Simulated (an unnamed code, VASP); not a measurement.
# Cross-check of SiO2 between VASP and the unnamed code, part 3 of 3

Aim: how closely do two programs agree when they are given the same cell, functional and k mesh? The cell is taken from a series of runs on this material, whose earlier steps may have relaxed, scaled, displaced or heated it; both programs get it as it stands.

VASP 6.6.1 and the unnamed code.

So far: The structure; the unnamed code: zone-centre phonons, LDA, pair 1; VASP: zone-centre phonons, LDA, pair 1; Comparison.

### Step 5. VASP: zone-centre phonons, LDA, pair 2

Level of this step: LDA; plane waves and PAW (Si, O) (VASP).

Second derivatives magnify differences that forces hide, and they need a tight electronic threshold.

INCAR

```
SYSTEM = SiO2
PREC = Accurate
ENCUT = 600
EDIFF = 1E-08
NELM = 120
ISMEAR = 0
SIGMA = 0.01
LREAL = .FALSE.
ALGO = Normal
GGA = PW92
NBANDS = 14
LORBIT = 11
LWAVE = .FALSE.
LCHARG = .FALSE.
ISIF = 2
LDIPOL = .TRUE.
IDIPOL = 3
DIPOL = 0.5 0.5 0.348
LVHAR = .TRUE.
IBRION = 8
LASPH = .TRUE.
GGA_COMPAT = .FALSE.
EFERMI = MIDGAP
NELMDL = -8
KPAR = 2
```

POSCAR

```
SiO2
1.0
    2.6859723439      0.0000000000      0.0000000000
   -1.3429861720      2.3261202836      0.0000000000
    0.0000000000      0.0000000000     28.7000000000
Si O
1 2
Direct
    0.3333333333      0.6666666667      0.3484320557
    0.6666666666      0.3333333334      0.3858271283
    0.6666666666      0.3333333334      0.3110369830
```

KPOINTS

```
Automatic mesh
0
Gamma
12 12 1
0 0 0
```

PAW data sets: Si and O (LDA family, release 64).

On the command line:

```bash
$ mpirun -np 2 vasp_std
```

Numbers of over 12 decimals in the logs are rounded to 6 here.

Log:

```text
[banner, memory and clock lines left out]
running    2 mpi-ranks, on    1 nodes
[...]
[... a notice as in an earlier step ...]

 LDA part: xc-table for (Slater(with rela. corr.)+PW92), standard interpolation
 POSCAR, INCAR and KPOINTS ok, starting setup
[...]
entering main loop
       N       E                     dE             d eps       ncg     rms          rms(c)
DAV:   1     0.167249231260E+03    0.16725E+03   -0.63136E+03   532   0.943E+02
DAV:   2    -0.412046823934E+01   -0.17137E+03   -0.15172E+03   930   0.202E+02
DAV:   3    -0.247245438310E+02   -0.20604E+02   -0.20402E+02   694   0.965E+01
DAV:   4    -0.251179903427E+02   -0.39345E+00   -0.39259E+00   712   0.154E+01
[...]
DAV:  24    -0.227605136179E+02   -0.30465E-07   -0.29707E-10   548   0.856E-05    0.959E-06
DAV:  25    -0.227605136283E+02   -0.10400E-07   -0.35572E-11   482   0.585E-05    0.786E-06
DAV:  26    -0.227605136318E+02   -0.35571E-08    0.40707E-11   530   0.293E-05
   1 F= -.22760514E+02 E0= -.22760514E+02  d E =0.000000E+00
[...]
RMM:  10    -0.344262646026E+00   -0.89032E-07   -0.67571E-07  4082   0.114E-04    0.404E-06
RMM:  11    -0.344262657551E+00   -0.11525E-07   -0.44740E-07  4046   0.997E-05    0.197E-06
RMM:  12    -0.344262658106E+00   -0.55591E-09   -0.61753E-08  3592   0.955E-05    0.951E-07
 first order change of Fermi-energy  -0.45209E-05
 force on displaced ion       2 direction 1 :   1.207   0.001  -0.001
 Linear response progress:
  Degree of freedom:   4/  4
       N       E                     dE             d eps       ncg     rms          rms(c)
RMM:   1    -0.395513687104E+00   -0.39551E+00    0.64693E-01  1289   0.468E+00
RMM:   2    -0.397145588539E+00   -0.16319E-02   -0.18806E-02   946   0.102E+00    0.338E-01
RMM:   3    -0.396769113615E+00    0.37647E-03   -0.86695E-03   942   0.575E-01    0.158E-01
RMM:   4    -0.396730645164E+00    0.38468E-04   -0.73792E-04   951   0.190E-01    0.735E-02
[...]
RMM:  21    -0.397684208828E+00   -0.59153E-07   -0.27862E-08   948   0.613E-05    0.369E-07
RMM:  22    -0.397684249383E+00   -0.40556E-07   -0.16889E-08   926   0.599E-05    0.167E-07
RMM:  23    -0.397684265950E+00   -0.16566E-07    0.28015E-08   874   0.595E-05    0.899E-08
 first order change of Fermi-energy  -0.15834E+01
 force on displaced ion       2 direction 3 :  -0.000   0.000 -36.213
 Linear response finished
```

From OUTCAR (step 5):

```text
  Total       -4.4039817     -4.4039817      0.0165167      0.0000000     -0.0000000      0.0000000
  in kB      -39.3496152    -39.3496152      0.1475771      0.0000000     -0.0000000      0.0000000
  external PRESSURE =     -26.1838845 kB  Pullay stress =       0.0000000 kB

 POSITION                                       TOTAL-FORCE (eV/Angst)
 -----------------------------------------------------------------------------------
     -0.00000      1.55075     10.00000         0.000000      0.000000      0.000000
      1.34299      0.77537     11.07324        -0.000000     -0.000000      0.049887
      1.34299      0.77537      8.92676        -0.000000      0.000000     -0.049887
 -----------------------------------------------------------------------------------
    total drift:                                0.000001     -0.000000      0.000161

[... 1 part as in an earlier step ...]

[... 1 further part left out ...]
```

### Step 6. The unnamed code: zone-centre phonons, LDA, pair 2

The same cell, functional (in two slightly different forms) and mesh now go to the unnamed code, which takes its cutoff from its data sets.

The cell is taken from a series of runs on this material, whose earlier steps may have relaxed, scaled, displaced or heated it; both programs get it as it stands.

input.yaml

```yaml
crystal:
  lattice:
    - [2.6859723439, 0.0, 0.0]
    - [-1.342986172, 2.3261202836, 0.0]
    - [0.0, 0.0, 28.7]
  atoms:
    - { symbol: Si, position: [0.3333333333, 0.6666666667, 0.3484320557] }
    - { symbol: O, position: [0.6666666667, 0.3333333333, 0.3858271284] }
    - { symbol: O, position: [0.6666666667, 0.3333333333, 0.3110369831] }
  periodic: [true, true, false]
kpoints:
  mp_grid: { grid: [12, 12, 1] }
hamiltonian:
  xc: lda
  pseudopotentials: { kind: paw, paw: { folder: soft_1 }, xc_functional: pbe }
scf:
  occupations: { method: fixed }
output:
  eigenvalues: true
phonons:
  method: dfpt
```

On the command line:

```bash
$ dft run input.yaml --threads 4 --pin off --max-ram 16384MiB --backend cpu --events-out ev --progress --plain --runs-dir out
```

Log:

```text
[...]
Crystal: 3 atoms, lattice volume = 179.315 Å³
Basis set: ecut = 420 eV, 3557 PW (Γ), exchange–correlation on 36×36×384 points (8 copies of the dense FFT grid, shifted against one another)
Bands: 12, of which v1, the nominal top of the filled ones, is band 8 counted from 1 (7 counted from 0)
Symmetry: 12 space group operations
[...]
k-point 42: bands = [... 4 lower, -13.9132, -13.1785, -12.0237, -8.9605, -3.6297, -1.8230, 2.1284, 3.1023]
  ° read free of the cell's end (the report's vacuum.weakly_bound_levels)
[...]
ASR residual: 2.301e-4 → 0.000e0 eV/Å²; symmetrization residual: 1.076e-5 eV/Å²
[...]
ASR residual per site (eV/Å²): 1.18e-4 2.30e-4 2.29e-4
  Γ frequencies (cm⁻¹): -334.19 -334.19 0.00 0.00 0.00 374.36 374.36 840.19 848.37
[...]
[key lines of the parts left out:]
SCF converged after 9 iterations
Free energy (F): -1719.483153 eV
Fermi energy:    -8.837665 eV
```

It took 15 s on 4 threads of Arm Neoverse V1, shared host; peak memory 0.59 GiB.

### Step 7. Side by side

The two programs side by side:

```csv
quantity,unnamed code,VASP,difference
frequency 3 of the sorted lists (cm⁻¹),0.0,-145.4,+145.4
```

That frequency is where the two lists differ most. Here are all the zone-centre modes by rising frequency (cm⁻¹; imaginary ones negative). Three are rigid translations and should lie at zero:

```csv
program,modes
unnamed code,"-334.2, -334.2, 0.0, 0.0, 0.0, 374.4, 374.4, 840.2, 848.4"
VASP,"-330.4, -330.4, -145.4, -0.3, -0.3, 382.3, 382.3, 847.2, 913.9"
```

Not compared: the zone-centre modes one by one (VASP has an acoustic mode far from zero). Where the cell holds vacuum, a pressure given here is an average over it and none of the material.

### Step 8. VASP: zone-centre phonons, LDA, pair 3

Second derivatives magnify differences that forces hide, and they need a tight electronic threshold.

INCAR is that of step 5.

POSCAR

```
SiO2
1.0
    2.7117990010      0.0000000000      0.0000000000
   -1.3558995005      2.3484868248      0.0000000000
    0.0000000000      0.0000000000     28.7000000000
Si O
1 2
Direct
    0.3333333333      0.6666666667      0.3484320557
    0.6666666666      0.3333333334      0.3858710137
    0.6666666666      0.3333333334      0.3109930976
```

KPOINTS is that of step 5.

On the command line:

```bash
$ mpirun -np 2 vasp_std
```

Log:

```text
[... set-up lines as in an earlier step ...]
 entering main loop
       N       E                     dE             d eps       ncg     rms          rms(c)
DAV:   1     0.163741728377E+03    0.16374E+03   -0.62597E+03   540   0.937E+02
DAV:   2    -0.708455747266E+01   -0.17083E+03   -0.15258E+03   952   0.201E+02
DAV:   3    -0.247235121288E+02   -0.17639E+02   -0.17475E+02   688   0.898E+01
DAV:   4    -0.250492932203E+02   -0.32578E+00   -0.32475E+00   706   0.138E+01
[...]
DAV:  23    -0.226685963407E+02   -0.64251E-07   -0.12772E-09   458   0.162E-04    0.264E-05
DAV:  24    -0.226685963630E+02   -0.22373E-07   -0.24892E-10   536   0.790E-05    0.129E-05
DAV:  25    -0.226685963721E+02   -0.90525E-08   -0.16925E-10   476   0.644E-05
   1 F= -.22668596E+02 E0= -.22668596E+02  d E =0.000000E+00
 Linear response reoptimize wavefunctions to high precision
DAV:   1    -0.226685963817E+02   -0.96630E-08   -0.35258E-11   452   0.395E-05
DAV:   2    -0.226685963818E+02   -0.50932E-10    0.24441E-11   554   0.148E-05
 Linear response DOF=           4
 Linear response progress:
[...]
RMM:  26    -0.344506643363E+00   -0.21733E-09   -0.13228E-06  4120   0.569E-04    0.120E-07
RMM:  27    -0.344506643267E+00    0.96407E-10   -0.13215E-06  4120   0.569E-04    0.117E-07
RMM:  28    -0.344506643231E+00    0.35964E-10   -0.13232E-06  4157   0.569E-04    0.107E-07
 first order change of Fermi-energy  -0.37658E-06
 force on displaced ion       2 direction 1 :   1.662   0.003  -0.001
 Linear response progress:
  Degree of freedom:   4/  4
       N       E                     dE             d eps       ncg     rms          rms(c)
RMM:   1    -0.395299847875E+00   -0.39530E+00    0.62043E-01  1287   0.465E+00
RMM:   2    -0.396153763606E+00   -0.85392E-03   -0.18539E-02   942   0.101E+00    0.338E-01
RMM:   3    -0.395780573891E+00    0.37319E-03   -0.88590E-03   935   0.580E-01    0.162E-01
RMM:   4    -0.395681326748E+00    0.99247E-04   -0.80450E-04   940   0.197E-01    0.731E-02
[...]
RMM:  22    -0.396622512645E+00   -0.42317E-07   -0.27144E-06   991   0.900E-04    0.181E-07
RMM:  23    -0.396622528793E+00   -0.16148E-07   -0.27032E-06   961   0.899E-04    0.126E-07
RMM:  24    -0.396622532620E+00   -0.38269E-08   -0.26935E-06   964   0.899E-04    0.524E-08
 first order change of Fermi-energy  -0.14922E+01
 force on displaced ion       2 direction 3 :  -0.000  -0.000 -35.386
 Linear response finished
```

Parts of OUTCAR (step 8):

```text
  Total       -5.3898661     -5.3898661      0.0135440      0.0000000      0.0000000      0.0000000
  in kB      -47.2455643    -47.2455643      0.1187218      0.0000000      0.0000000      0.0000000
  external PRESSURE =     -31.4574689 kB  Pullay stress =       0.0000000 kB

 POSITION                                       TOTAL-FORCE (eV/Angst)
 -----------------------------------------------------------------------------------
     -0.00000      1.56566     10.00000        -0.000000      0.000000     -0.000000
      1.35590      0.78283     11.07450         0.000000     -0.000000      0.048032
      1.35590      0.78283      8.92550         0.000000     -0.000000     -0.048032
 -----------------------------------------------------------------------------------
    total drift:                                0.000001     -0.000000      0.000169

[... 1 part as in an earlier step ...]

[... 1 further part left out ...]
```

### Step 9. The unnamed code: zone-centre phonons, LDA, pair 3

The same cell, functional (in two slightly different forms) and mesh now go to the unnamed code, which takes its cutoff from its data sets.

The cell is taken from a series of runs on this material, whose earlier steps may have relaxed, scaled, displaced or heated it; both programs get it as it stands.

input.yaml, the sections that differ from step 6:

```yaml
crystal:
  lattice:
    - [2.711799001, 0.0, 0.0]
    - [-1.3558995005, 2.3484868248, 0.0]
    - [0.0, 0.0, 28.7]
  atoms:
    - { symbol: Si, position: [0.3333333333, 0.6666666667, 0.3484320557] }
    - { symbol: O, position: [0.6666666667, 0.3333333333, 0.3858710138] }
    - { symbol: O, position: [0.6666666667, 0.3333333333, 0.3109930977] }
  periodic: [true, true, false]
# kpoints, hamiltonian, scf, output, phonons: as in step 6
```

On the command line:

```bash
$ dft run input.yaml --threads 4 --pin off --max-ram 16384MiB --backend cpu --events-out ev --progress --plain --runs-dir out
```

Log:

```text
[...]
Crystal: 3 atoms, lattice volume = 182.780 Å³
Basis set: ecut = 420 eV, 3605 PW (Γ), exchange–correlation on 40×40×384 points (8 copies of the dense FFT grid, shifted against one another)
Bands: 12, of which v1, the nominal top of the filled ones, is band 8 counted from 1 (7 counted from 0)
Symmetry: 12 space group operations
[...]
k-point 42: bands = [... 4 lower, -13.8077, -13.1129, -11.9544, -8.9103, -3.6551, -2.0776, 1.9004, 2.7905]
  ° read free of the cell's end (the report's vacuum.weakly_bound_levels)
[...]
ASR residual: 9.578e-5 → 0.000e0 eV/Å²; symmetrization residual: 2.015e-5 eV/Å²
[...]
ASR residual per site (eV/Å²): 4.87e-5 9.36e-5 9.58e-5
  Γ frequencies (cm⁻¹): -346.68 -346.68 0.00 0.00 0.00 352.80 352.80 822.61 842.36
[...]
[key lines of the parts left out:]
SCF converged after 10 iterations
Free energy (F): -1719.386735 eV
Fermi energy:    -8.793498 eV
```

Elapsed: 15 s, on 4 threads of Arm Neoverse V1, shared host; peak memory 0.61 GiB.

### Step 10. Side by side

Both answers:

```csv
quantity,unnamed code,VASP,difference
frequency 3 of the sorted lists (cm⁻¹),0.0,-144.8,+144.8
```

That frequency is where the two lists differ most. Here are all the zone-centre modes by rising frequency (cm⁻¹; imaginary ones negative). Three are rigid translations and should lie at zero:

```csv
program,modes
unnamed code,"-346.7, -346.7, 0.0, 0.0, 0.0, 352.8, 352.8, 822.6, 842.4"
VASP,"-342.7, -342.7, -144.8, -0.3, -0.3, 361.4, 361.4, 841.1, 896.4"
```

Not compared: the zone-centre modes one by one (VASP has an acoustic mode far from zero). Where the cell holds vacuum, a pressure given here is an average over it and none of the material.

### Step 11. What came out

* difference in frequency 3 of the sorted lists (zone-centre phonons, LDA, pair 1): 146 cm⁻¹
* difference in frequency 3 of the sorted lists (zone-centre phonons, LDA, pair 2): 145 cm⁻¹
* difference in frequency 3 of the sorted lists (zone-centre phonons, LDA, pair 3): 145 cm⁻¹

The difference in frequency 3 of the sorted lists is 146 cm⁻¹ (zone-centre phonons, LDA, pair 1). What causes the difference of the zone-centre phonons, LDA, pair 1 pair stays open here. What causes the difference of the zone-centre phonons, LDA, pair 2 pair stays open here. What causes the difference of the zone-centre phonons, LDA, pair 3 pair stays open here. Such differences can come from data sets, numerical settings and the points named under the comparisons, not from the functional's error against experiment.

### Rerun: the dipole correction in a response run

Step 3, named below, is in an earlier part.

The input of VASP's phonon run in step 3 combines linear response (IBRION = 8) with the dipole correction (LDIPOL). VASP doesn't warn of that, but in this version the combination can spoil the modes that move atoms along the normal. The modes show it: a free slab can be moved in any direction at no cost, so three of them must be zero, yet only two lie within 10 cm⁻¹ of zero.

The rerun leaves the dipole correction out. Changes to INCAR:

```diff
-LDIPOL = .TRUE.
-IDIPOL = 3
-DIPOL = 0.5 0.5 0.348
-LVHAR = .TRUE.
-KPAR = 2
+KPAR = 4
```

KPAR shares the k points among the ranks. Before and after:

| run | LDIPOL |
| --- | --- |
| first run | on |
| rerun | off |
| finite displacements | on |

The modes in cm⁻¹, with imaginary ones negative and each column sorted, so that a row need not be the same vibration throughout:

| no. | first run | rerun | finite displacements |
| --- | --- | --- | --- |
| 1 | -314.4 | -314.4 | -315.7 |
| 2 | -314.4 | -314.4 | -315.7 |
| 3 | -146.1 | -0.1 | 0.0 |
| 4 | -0.1 | -0.1 | 0.0 |
| 5 | -0.1 | 0.0 | 0.0 |
| 6 | 403.5 | 403.5 | 403.6 |
| 7 | 403.5 | 403.5 | 403.6 |
| 8 | 853.5 | 847.6 | 852.6 |
| 9 | 931.7 | 852.5 | 853.1 |

Finite displacements (IBRION = 6) are an independent check, and do work with the dipole correction. Row by row, the rerun and that check differ by at most 5.0 cm⁻¹. The first run was on 2 MPI ranks of Intel Xeon Platinum 8488C (Sapphire Rapids), shared host. The new runs used another build of VASP 6.6.1, on 4 MPI ranks of AMD EPYC (Zen 4) in a virtual machine, shared host.

Other runs of this study shared this setting, and were rerun too (modes are numbered from the lowest):

| run | quantity | first | rerun |
| --- | --- | --- | --- |
| LDA phonon run, first cell vector 2.686 Å (step 5) | mode 3 (cm⁻¹) | -145.4 | -0.3 |
|  | mode 9 (cm⁻¹) | 913.9 | 846.3 |
| LDA phonon run, first cell vector 2.712 Å (step 8) | mode 3 (cm⁻¹) | -144.8 | -0.3 |
|  | mode 9 (cm⁻¹) | 896.4 | 840.2 |

Row by row, the first run and the rerun differ most at no. 3 (-146.1 against -0.1 cm⁻¹) and no. 9 (931.7 against 852.5 cm⁻¹). These values supersede the first ones. Other numbers and conclusions above still rest on the first settings, and may be off too.

[Lines on the potential files, build, host, timing and source positions are cut from VASP's logs without a mark.]

[Logs are printed without paths, hosts, clocks, repeated set-up lines and the standing remarks that a program may print on its own settings, such as how far it seeks lower states.]

[Hosts, paths, dates, database ids (printed as entryN), source tags and the programs' standing remarks are cut or masked in the printed files.]

[VASP runs that did not converge can be left out without a line of their own.]
